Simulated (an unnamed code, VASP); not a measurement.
# BP: VASP beside the unnamed code, part 2 of 3

Wanted: the spread between two codes on one cell, functional and k mesh. The cell is taken from a series of runs on this material, whose earlier steps may have relaxed, scaled, displaced or heated it; both programs get it as it stands.

VASP 6.6.1 and the unnamed code.

So far: Starting point; the unnamed code: zone-centre phonons, LDA, pair 1.

### Step 3. VASP: zone-centre phonons, LDA, pair 1

Level of this step: LDA; plane waves and PAW (B, P) (VASP).

The same cell, functional (in two slightly different forms) and mesh now go to VASP, with its own data sets.

Lines of VASP's logs that name or quote its potential files are left out.

File INCAR:

```
SYSTEM = BP
PREC = Accurate
ENCUT = 500
EDIFF = 1E-08
NELM = 120
ISMEAR = 0
SIGMA = 0.01
LREAL = .FALSE.
ALGO = Normal
GGA = CA
NBANDS = 10
LORBIT = 11
LWAVE = .FALSE.
LCHARG = .FALSE.
ISIF = 2
LDIPOL = .TRUE.
IDIPOL = 3
DIPOL = 0.5 0.5 0.42
LVHAR = .TRUE.
IBRION = 8
LASPH = .TRUE.
GGA_COMPAT = .FALSE.
EFERMI = MIDGAP
NELMDL = -8
KPAR = 2
```

File POSCAR:

```
BP
1.0
    3.1790750675      0.0000000000      0.0000000000
   -1.5895375337      2.6980965736      0.0000000000
    0.0000000000      0.0000000000     23.8000000000
B P
1 1
Direct
    0.3323556851      0.6647113703      0.4201680672
    0.6676443149      0.3352886297      0.4201680672
```

File KPOINTS:

```
Automatic mesh
0
Gamma
12 12 1
0 0 0
```

The projector-augmented-wave data sets are B and P (LDA family, release 64).

On the command line:

```sh
$ mpirun -np 2 vasp_std
```

Numbers of over 12 decimals in the logs are rounded to 6 here.

Output:

```text
[banner, memory and clock lines left out]
running    2 mpi-ranks, on    1 nodes
 distrk:  each k-point on    1 cores,    2 groups
 distr:  one band on    1 cores,    1 groups

 POSCAR found type information on POSCAR B P
 POSCAR found :  2 types and       2 ions
 LDA part: xc-table for (Slater(with rela. corr.)+CA(PZ))
 , standard interpolation
 POSCAR, INCAR and KPOINTS ok, starting setup
 FFT: planning ... GRIDC
 FFT: planning ... GRID_SOFT
 FFT: planning ... GRID
 WAVECAR not read
 entering main loop
       N       E                     dE             d eps       ncg     rms          rms(c)
DAV:   1     0.505256645369E+02    0.50526E+02   -0.24976E+03   860   0.501E+02
DAV:   2    -0.946163374606E+01   -0.59987E+02   -0.52314E+02  1210   0.949E+01
DAV:   3    -0.144789790152E+02   -0.50173E+01   -0.50120E+01  1204   0.387E+01
DAV:   4    -0.145399548406E+02   -0.60976E-01   -0.60967E-01  1444   0.478E+00
DAV:   5    -0.145401007108E+02   -0.14587E-03   -0.14585E-03  1294   0.251E-01
DAV:   6    -0.145401027262E+02   -0.20154E-05   -0.20154E-05  1428   0.224E-02
DAV:   7    -0.145401027450E+02   -0.18804E-07   -0.18820E-07  1422   0.159E-03
DAV:   8    -0.145401027451E+02   -0.11937E-09   -0.12478E-09  1410   0.123E-04    0.795E+00
DAV:   9    -0.135571663799E+02    0.98294E+00   -0.32748E+00  1042   0.724E+00    0.407E+00
DAV:  10    -0.133588962605E+02    0.19827E+00   -0.41576E-01  1294   0.332E+00    0.136E+00
DAV:  11    -0.133365761459E+02    0.22320E-01   -0.76082E-02  1138   0.132E+00    0.345E-01
DAV:  12    -0.133348686042E+02    0.17075E-02   -0.26875E-03  1134   0.295E-01    0.133E-01
DAV:  13    -0.133346210172E+02    0.24759E-03   -0.86891E-04  1148   0.159E-01    0.612E-02
DAV:  14    -0.133346502949E+02   -0.29278E-04   -0.88430E-04  1036   0.113E-01    0.392E-02
[...]
DAV:  20    -0.133361231419E+02   -0.79477E-04   -0.58046E-06  1136   0.673E-03    0.836E-04
DAV:  21    -0.133361353981E+02   -0.12256E-04   -0.45678E-07  1224   0.246E-03    0.140E-03
DAV:  22    -0.133361424415E+02   -0.70434E-05   -0.19344E-07  1088   0.149E-03    0.359E-04
DAV:  23    -0.133361430090E+02   -0.56748E-06   -0.12589E-08  1300   0.477E-04    0.311E-04
DAV:  24    -0.133361437505E+02   -0.74150E-06   -0.90131E-09   988   0.351E-04    0.786E-05
DAV:  25    -0.133361438363E+02   -0.85853E-07   -0.52372E-10  1180   0.105E-04    0.687E-05
DAV:  26    -0.133361438724E+02   -0.36032E-07   -0.24373E-10  1002   0.701E-05    0.735E-05
DAV:  27    -0.133361438757E+02   -0.33451E-08   -0.16773E-11  1144   0.287E-05
   1 F= -.13336144E+02 E0= -.13336144E+02  d E =0.000000E+00
 Linear response reoptimize wavefunctions to high precision
DAV:   1    -0.133361438763E+02   -0.63687E-09    0.10008E-12   964   0.205E-05
DAV:   2    -0.133361438763E+02    0.75033E-11    0.19639E-11  1344   0.523E-06
 Linear response DOF=           6
 Linear response progress:
  Degree of freedom:   1/  6
       N       E                     dE             d eps       ncg     rms          rms(c)
RMM:   1    -0.495634678049E-01   -0.49563E-01    0.14212E-02  3313   0.128E+00
RMM:   2    -0.468310470112E-01    0.27324E-02   -0.12880E-03  2685   0.278E-01    0.209E-01
RMM:   3    -0.464797501746E-01    0.35130E-03   -0.70850E-04  2337   0.149E-01    0.108E-01
RMM:   4    -0.469389080057E-01   -0.45916E-03   -0.69115E-04  2366   0.139E-01    0.137E-02
RMM:   5    -0.468746362186E-01    0.64272E-04   -0.29032E-05  2476   0.324E-02    0.222E-03
RMM:   6    -0.468839357571E-01   -0.92995E-05    0.21144E-06  2766   0.583E-03    0.136E-03
RMM:   7    -0.468766771946E-01    0.72586E-05    0.14307E-06  2614   0.229E-03    0.658E-04
RMM:   8    -0.468824866336E-01   -0.58094E-05    0.19821E-07  2814   0.118E-03    0.997E-05
RMM:   9    -0.468821672458E-01    0.31939E-06    0.79304E-08  2930   0.329E-04    0.453E-05
RMM:  10    -0.468820542520E-01    0.11299E-06   -0.30265E-08  3030   0.135E-04    0.808E-06
RMM:  11    -0.468820017572E-01    0.52495E-07   -0.10887E-07  3071   0.951E-05    0.489E-06
RMM:  12    -0.468819869597E-01    0.14797E-07    0.14249E-08  3109   0.839E-05    0.818E-07
RMM:  13    -0.468819832546E-01    0.37051E-08   -0.35659E-08  3051   0.794E-05    0.728E-07
 first order change of Fermi-energy   0.39391E-04
 force on displaced ion       1 direction 1 : -30.086   0.024   0.000
 Linear response progress:
  Degree of freedom:   2/  6
       N       E                     dE             d eps       ncg     rms          rms(c)
RMM:   1    -0.491052841254E-01   -0.49105E-01    0.17156E-02  1886   0.127E+00
RMM:   2    -0.469963330130E-01    0.21090E-02   -0.18341E-03  1585   0.277E-01    0.207E-01
RMM:   3    -0.466415201972E-01    0.35481E-03   -0.78541E-04  1361   0.147E-01    0.107E-01
RMM:   4    -0.471017557012E-01   -0.46024E-03   -0.72147E-04  1411   0.137E-01    0.135E-02
RMM:   5    -0.470394922745E-01    0.62263E-04   -0.22435E-05  1539   0.316E-02    0.207E-03
RMM:   6    -0.470463571684E-01   -0.68649E-05   -0.11392E-06  1694   0.547E-03    0.142E-03
RMM:   7    -0.470395272051E-01    0.68300E-05   -0.17057E-07  1595   0.221E-03    0.653E-04
RMM:   8    -0.470454062453E-01   -0.58790E-05   -0.74156E-08  1696   0.121E-03    0.846E-05
RMM:   9    -0.470451807148E-01    0.22553E-06   -0.14504E-08  1700   0.336E-04    0.377E-05
[...]
RMM:   5    -0.468901853251E-01   -0.32409E-06   -0.83277E-06  1677   0.144E-02    0.385E-03
RMM:   6    -0.469206147413E-01   -0.30429E-04   -0.30101E-06  1645   0.706E-03    0.168E-03
RMM:   7    -0.469430458426E-01   -0.22431E-04   -0.98851E-07  1655   0.318E-03    0.103E-03
RMM:   8    -0.469775100362E-01   -0.34464E-04   -0.24687E-06  1757   0.412E-03    0.540E-04
RMM:   9    -0.469752813620E-01    0.22287E-05   -0.42250E-07  1824   0.168E-03    0.263E-04
RMM:  10    -0.469771004941E-01   -0.18191E-05   -0.36930E-07  1808   0.134E-03    0.219E-04
RMM:  11    -0.469749803237E-01    0.21202E-05   -0.93721E-08  1864   0.814E-04    0.121E-04
RMM:  12    -0.469739290778E-01    0.10512E-05   -0.10376E-08  1867   0.256E-04    0.531E-05
RMM:  13    -0.469733907925E-01    0.53829E-06   -0.60749E-09  1835   0.202E-04    0.159E-05
RMM:  14    -0.469735148281E-01   -0.12404E-06   -0.38254E-09  1854   0.999E-05    0.106E-05
RMM:  15    -0.469738502597E-01   -0.33543E-06   -0.32775E-09  1825   0.773E-05    0.679E-06
RMM:  16    -0.469741361515E-01   -0.28589E-06   -0.21375E-09  1841   0.578E-05    0.466E-06
RMM:  17    -0.469744188035E-01   -0.28265E-06    0.25067E-09  1774   0.545E-05    0.983E-07
RMM:  18    -0.469744756169E-01   -0.56813E-07    0.11420E-08  1687   0.463E-05    0.111E-06
RMM:  19    -0.469745073385E-01   -0.31722E-07    0.10841E-08  1659   0.458E-05    0.750E-07
RMM:  20    -0.469745079754E-01   -0.63698E-09   -0.15909E-08  1674   0.438E-05    0.578E-07
 first order change of Fermi-energy   0.41225E-01
 force on displaced ion       1 direction 3 :  -0.000  -0.000   0.472
 Linear response progress:
  Degree of freedom:   4/  6
       N       E                     dE             d eps       ncg     rms          rms(c)
RMM:   1    -0.478274581664E-01   -0.47827E-01    0.92431E-03  3325   0.156E+00
RMM:   2    -0.452619923882E-01    0.25655E-02   -0.20451E-03  2556   0.300E-01    0.212E-01
RMM:   3    -0.453209442196E-01   -0.58952E-04   -0.46301E-04  2409   0.947E-02    0.112E-01
RMM:   4    -0.457570183178E-01   -0.43607E-03   -0.35803E-04  2440   0.754E-02    0.152E-02
RMM:   5    -0.457386417381E-01    0.18377E-04   -0.25460E-05  2646   0.162E-02    0.898E-03
RMM:   6    -0.457163408288E-01    0.22301E-04    0.70448E-07  2684   0.469E-03    0.633E-03
RMM:   7    -0.457201527960E-01   -0.38120E-05    0.21109E-07  2583   0.129E-03    0.652E-04
RMM:   8    -0.457211480384E-01   -0.99524E-06   -0.39706E-07  2869   0.354E-04    0.122E-04
RMM:   9    -0.457207023884E-01    0.44565E-06   -0.40053E-07  2894   0.154E-04    0.400E-05
RMM:  10    -0.457207790505E-01   -0.76662E-07    0.17248E-08  3030   0.862E-05    0.993E-06
RMM:  11    -0.457207374246E-01    0.41626E-07    0.70433E-08  2949   0.676E-05    0.812E-06
RMM:  12    -0.457207366386E-01    0.78594E-09   -0.41871E-08  3108   0.621E-05    0.736E-07
 first order change of Fermi-energy  -0.20388E-04
 force on displaced ion       2 direction 1 : -30.092   0.035   0.000
 Linear response progress:
  Degree of freedom:   5/  6
       N       E                     dE             d eps       ncg     rms          rms(c)
RMM:   1    -0.463148478638E-01   -0.46315E-01    0.15075E-02  1911   0.154E+00
RMM:   2    -0.446375529397E-01    0.16773E-02   -0.17668E-03  1514   0.301E-01    0.208E-01
RMM:   3    -0.447254243308E-01   -0.87871E-04   -0.24137E-04  1383   0.938E-02    0.110E-01
RMM:   4    -0.451567789682E-01   -0.43135E-03   -0.19328E-04  1496   0.743E-02    0.149E-02
RMM:   5    -0.451524691242E-01    0.43098E-05   -0.73938E-06  1594   0.160E-02    0.872E-03
RMM:   6    -0.451341759367E-01    0.18293E-04   -0.70709E-07  1637   0.440E-03    0.626E-03
RMM:   7    -0.451365517399E-01   -0.23758E-05   -0.53183E-08  1627   0.132E-03    0.820E-04
RMM:   8    -0.451379810459E-01   -0.14293E-05    0.69408E-09  1704   0.387E-04    0.347E-04
RMM:   9    -0.451378978503E-01    0.83196E-07    0.40932E-09  1679   0.178E-04    0.766E-05
RMM:  10    -0.451379734274E-01   -0.75577E-07   -0.14002E-09  1719   0.917E-05    0.173E-05
RMM:  11    -0.451378991727E-01    0.74255E-07   -0.10108E-08  1829   0.903E-05    0.205E-05
RMM:  12    -0.451379378748E-01   -0.38702E-07   -0.22003E-09  1845   0.813E-05    0.135E-05
RMM:  13    -0.451379370238E-01    0.85103E-09    0.25296E-09  1876   0.735E-05    0.563E-06
 first order change of Fermi-energy  -0.30033E-01
 force on displaced ion       2 direction 2 :  -0.000 -30.655   0.000
 Linear response progress:
  Degree of freedom:   6/  6
       N       E                     dE             d eps       ncg     rms          rms(c)
RMM:   1    -0.716425770706E-01   -0.71643E-01    0.40274E-03  1913   0.112E+00
RMM:   2    -0.717559589217E-01   -0.11338E-03   -0.77611E-04  1639   0.184E-01    0.114E-01
RMM:   3    -0.708223592207E-01    0.93360E-03   -0.74668E-04  1537   0.107E-01    0.647E-02
RMM:   4    -0.708149631764E-01    0.73960E-05   -0.17031E-04  1667   0.520E-02    0.247E-02
RMM:   5    -0.710531369128E-01   -0.23817E-03   -0.15903E-05  1633   0.219E-02    0.588E-03
RMM:   6    -0.712552885260E-01   -0.20215E-03   -0.13531E-05  1663   0.145E-02    0.441E-03
RMM:   7    -0.713693492890E-01   -0.11406E-03   -0.75441E-06  1689   0.798E-03    0.196E-03
RMM:   8    -0.713977811517E-01   -0.28432E-04   -0.41407E-06  1769   0.550E-03    0.911E-04
RMM:   9    -0.713922128163E-01    0.55683E-05   -0.15791E-06  1788   0.311E-03    0.468E-04
RMM:  10    -0.713854369446E-01    0.67759E-05   -0.40706E-07  1764   0.168E-03    0.248E-04
RMM:  11    -0.713762646805E-01    0.91723E-05   -0.13141E-07  1832   0.893E-04    0.905E-05
RMM:  12    -0.713715246430E-01    0.47400E-05   -0.24386E-08  1774   0.413E-04    0.757E-05
RMM:  13    -0.713695520066E-01    0.19726E-05   -0.95008E-09  1845   0.247E-04    0.180E-05
RMM:  14    -0.713695743024E-01   -0.22296E-07   -0.52083E-09  1799   0.987E-05    0.692E-06
RMM:  15    -0.713698056149E-01   -0.23131E-06   -0.44713E-09  1791   0.923E-05    0.461E-06
RMM:  16    -0.713702629206E-01   -0.45731E-06   -0.10759E-08  1764   0.681E-05    0.419E-06
RMM:  17    -0.713708510412E-01   -0.58812E-06   -0.15631E-07  1803   0.670E-05    0.189E-06
RMM:  18    -0.713709969741E-01   -0.14593E-06   -0.10791E-07  1686   0.607E-05    0.411E-07
RMM:  19    -0.713710434944E-01   -0.46520E-07   -0.14035E-07  1701   0.583E-05    0.638E-07
RMM:  20    -0.713710434991E-01   -0.46237E-11   -0.42941E-08  1686   0.572E-05    0.555E-07
 first order change of Fermi-energy   0.67443E-01
 force on displaced ion       2 direction 3 :  -0.000  -0.001  -8.193
 Linear response finished
```

From OUTCAR (step 3):

```text
ion  position               nearest neighbor table
   1  0.332  0.665  0.420-   2 1.81   2 1.82   2 1.82
   2  0.668  0.335  0.420-   1 1.81   1 1.82   1 1.82

  LATTYP: Found a base centered orthorhombic cell.
 ALAT       =     3.1790750675
 B/A-ratio  =     1.6974097914
 C/A-ratio  =     7.4864542342

 Subroutine GETGRP returns: Found  4 space group operations
 (whereof  2 operations were pure point group operations)

The static configuration has the point symmetry C_1h.
 The point group associated with its full space group is C_2v.

 Found     43 irreducible k-points:

   k-points           NKPTS =     43   k-points in BZ     NKDIM =     43   number of bands    NBANDS=     10

   dimension x,y,z NGX =    24 NGY =   24 NGZ =  180
   dimension x,y,z NGXF=    48 NGYF=   48 NGZF=  360

   ENCUT  =  500.0 eV  36.75 Ry    6.06 a.u.   5.80  5.71 43.39*2*pi/ulx,y,z

   NELECT =       8.0000    total number of electrons

 k-points in reciprocal lattice and weights: Automatic mesh
   0.00000000  0.00000000  0.00000000       0.007
   0.08333333 -0.00000000  0.00000000       0.028
   0.16666667  0.00000000  0.00000000       0.028
   0.25000000 -0.00000000  0.00000000       0.028
   0.33333333 -0.00000000  0.00000000       0.028
   0.41666667  0.00000000  0.00000000       0.028
   0.50000000 -0.00000000  0.00000000       0.014
   0.00000000  0.08333333  0.00000000       0.014
   0.08333333  0.08333333  0.00000000       0.028
[...]
0.16666667  0.41666667  0.00000000       0.014
   0.00000000  0.50000000  0.00000000       0.007

 dipolmoment           0.000000      0.000000      0.000000 electrons x Angstroem

 average (electrostatic) potential at core
       1 -41.2813       2 -93.1783

  Total        0.4703612      1.6500299     -0.0087530      0.0000000      0.0000000      0.0000000
  in kB        3.6915337     12.9499225     -0.0686961      0.0000000      0.0000000      0.0000000
  external PRESSURE =       5.5242534 kB  Pullay stress =       0.0000000 kB

  energy-cutoff  :      500.00
  volume of cell :      204.14
      direct lattice vectors                 reciprocal lattice vectors
     3.179075067  0.000000000  0.000000000     0.314556901  0.185315828  0.000000000
    -1.589537534  2.698096574  0.000000000     0.000000000  0.370631656  0.000000000
     0.000000000  0.000000000 23.800000000     0.000000000  0.000000000  0.042016807

 POSITION                                       TOTAL-FORCE (eV/Angst)
 -----------------------------------------------------------------------------------
     -0.00000      1.79346     10.00000         0.000000      0.001046      0.000000
      1.58954      0.90464     10.00000        -0.000000     -0.001046      0.000000
 -----------------------------------------------------------------------------------
    total drift:                                0.000000     -0.000019      0.000003

 Eigenvectors and eigenvalues of the dynamical matrix
 ----------------------------------------------------

   1 f  =   30.570811 THz   192.082072 2PiTHz 1019.732499 cm-1   126.430659 meV
             X         Y         Z           dx          dy          dz
     -0.000000  1.793455 10.000000    -0.000000   -0.860920    0.000000
      1.589538  0.904641 10.000000     0.000000    0.508740    0.000000

   2 f  =   30.291431 THz   190.326674 2PiTHz 1010.413377 cm-1   125.275236 meV
             X         Y         Z           dx          dy          dz
     -0.000000  1.793455 10.000000     0.860949   -0.000000    0.000000
      1.589538  0.904641 10.000000    -0.508692    0.000000    0.000000

   3 f  =    9.530581 THz    59.882407 2PiTHz  317.905966 cm-1    39.415299 meV
             X         Y         Z           dx          dy          dz
     -0.000000  1.793455 10.000000     0.000000    0.000000   -0.452837
      1.589538  0.904641 10.000000     0.000000    0.000000    0.891593

   4 f/i=    0.001326 THz     0.008332 2PiTHz    0.044235 cm-1     0.005484 meV
             X         Y         Z           dx          dy          dz
     -0.000000  1.793455 10.000000    -0.508692   -0.000000    0.000000
      1.589538  0.904641 10.000000    -0.860949   -0.000000    0.000000

   5 f/i=    0.003037 THz     0.019085 2PiTHz    0.101317 cm-1     0.012562 meV
             X         Y         Z           dx          dy          dz
     -0.000000  1.793455 10.000000    -0.000000    0.508740    0.000000
      1.589538  0.904641 10.000000    -0.000000    0.860920    0.000000

   6 f/i=    6.071623 THz    38.149135 2PiTHz  202.527558 cm-1    25.110206 meV
             X         Y         Z           dx          dy          dz
     -0.000000  1.793455 10.000000     0.000000    0.000000    0.891593
      1.589538  0.904641 10.000000     0.000000    0.000000    0.452837

 ELASTIC MODULI CONTR FROM IONIC RELAXATION (kBar)
 Direction    XX          YY          ZZ          XY          YZ          ZX
 --------------------------------------------------------------------------------
 XX         -56.3208     64.5637      0.0034     -0.0000      0.0000      0.0000
 YY          64.5637    -74.0130     -0.0039     -0.0000     -0.0000     -0.0000
 ZZ           0.0034     -0.0039     -0.0000     -0.0000     -0.0000     -0.0000
 XY          -0.0000     -0.0000     -0.0000    -55.2054      0.0000      0.0000
 YZ           0.0000     -0.0000     -0.0000      0.0000     -0.0000     -0.0000
 ZX           0.0000     -0.0000     -0.0000      0.0000     -0.0000     -0.0000
 --------------------------------------------------------------------------------

 vacuum level on the upper side and lower side of the slab         1.413         1.413
```

The gap is read on the k-mesh alone, so it is an upper bound where the band edges lie off the mesh. Energies printed during the response cycles are not total energies of the cell.

### Step 4. Side by side

Known differences besides the potentials themselves: the two LDA forms differ slightly; fixed occupations in the unnamed code, narrow Gaussian smearing in VASP; the unnamed code cuts the interaction across the vacuum, VASP repeats the sheet with a dipole correction (LDIPOL); the cutoff is 420 eV in the unnamed code and 500 eV in VASP; VASP's log shows a relativistic correction to its local exchange, the unnamed code's none. Total energies have different zeros and are not compared.

Both answers:

```csv
quantity,unnamed code,VASP,difference
frequency 1 of the sorted lists (cm⁻¹),0.0,-202.5,+202.5
```

That frequency is where the two lists differ most. Here are all the zone-centre modes by rising frequency (cm⁻¹; imaginary ones negative). Three are rigid translations and should lie at zero:

```csv
program,modes
unnamed code,"0.0, 0.0, 0.0, 305.6, 1013.3, 1022.6"
VASP,"-202.5, -0.1, 0.0, 317.9, 1010.4, 1019.7"
```

Not compared: the zone-centre modes one by one (VASP has an acoustic mode far from zero). Where the cell holds vacuum, a pressure given here is an average over it and none of the material.

### Correction: the dipole correction in a response run

The input of VASP's phonon run in step 3 combines linear response (IBRION = 8) with the dipole correction (LDIPOL). VASP doesn't warn of that, but in this version the combination can spoil the modes that move atoms along the normal. The modes show it: a free slab can be moved in any direction at no cost, so three of them must be zero, yet only two lie within 10 cm⁻¹ of zero.

The rerun leaves the dipole correction out. Changes to INCAR:

```diff
-LDIPOL = .TRUE.
-IDIPOL = 3
-DIPOL = 0.5 0.5 0.42
-LVHAR = .TRUE.
-KPAR = 2
+KPAR = 4
```

KPAR shares the k points among the ranks. Before and after:

| run | LDIPOL |
| --- | --- |
| first run | on |
| rerun | off |
| finite displacements | on |

The modes in cm⁻¹, with imaginary ones negative and each column sorted, so that a row need not be the same vibration throughout:

| no. | first run | rerun | finite displacements | unnamed code, unchanged |
| --- | --- | --- | --- | --- |
| 1 | -202.5 | -0.1 | -0.1 | 0.0 |
| 2 | -0.1 | 0.0 | 0.0 | 0.0 |
| 3 | 0.0 | 0.0 | 0.0 | 0.0 |
| 4 | 317.9 | 306.9 | 307.0 | 305.6 |
| 5 | 1010.4 | 1010.4 | 1010.6 | 1013.3 |
| 6 | 1019.7 | 1019.7 | 1019.9 | 1022.6 |

Finite displacements (IBRION = 6) are an independent check, and do work with the dipole correction. Row by row, the rerun and that check differ by at most 0.2 cm⁻¹. The first run was on 2 MPI ranks of Intel Xeon Platinum 8488C (Sapphire Rapids), shared host. The new runs used another build of VASP 6.6.1, on 4 MPI ranks of AMD EPYC (Zen 4) in a virtual machine, shared host.

Row by row, the first run and the rerun differ most at no. 1 (-202.5 against -0.1 cm⁻¹) and no. 4 (317.9 against 306.9 cm⁻¹). Row by row, the rerun and the unnamed code differ by at most 3.0 cm⁻¹. The new values replace the first ones. The other numbers above are still those of the first settings.

(Continued in part 3 of 3.)

[Lines on the potential files, build, host, timing and source positions are cut from VASP's logs without a mark.]

[Logs are printed without paths, hosts, clocks, repeated set-up lines and the standing remarks that a program may print on its own settings, such as how far it seeks lower states.]

[Hosts, paths, dates, database ids (printed as entryN), source tags and the programs' standing remarks are cut or masked in the printed files.]

[VASP runs that did not converge can be left out without a line of their own.]
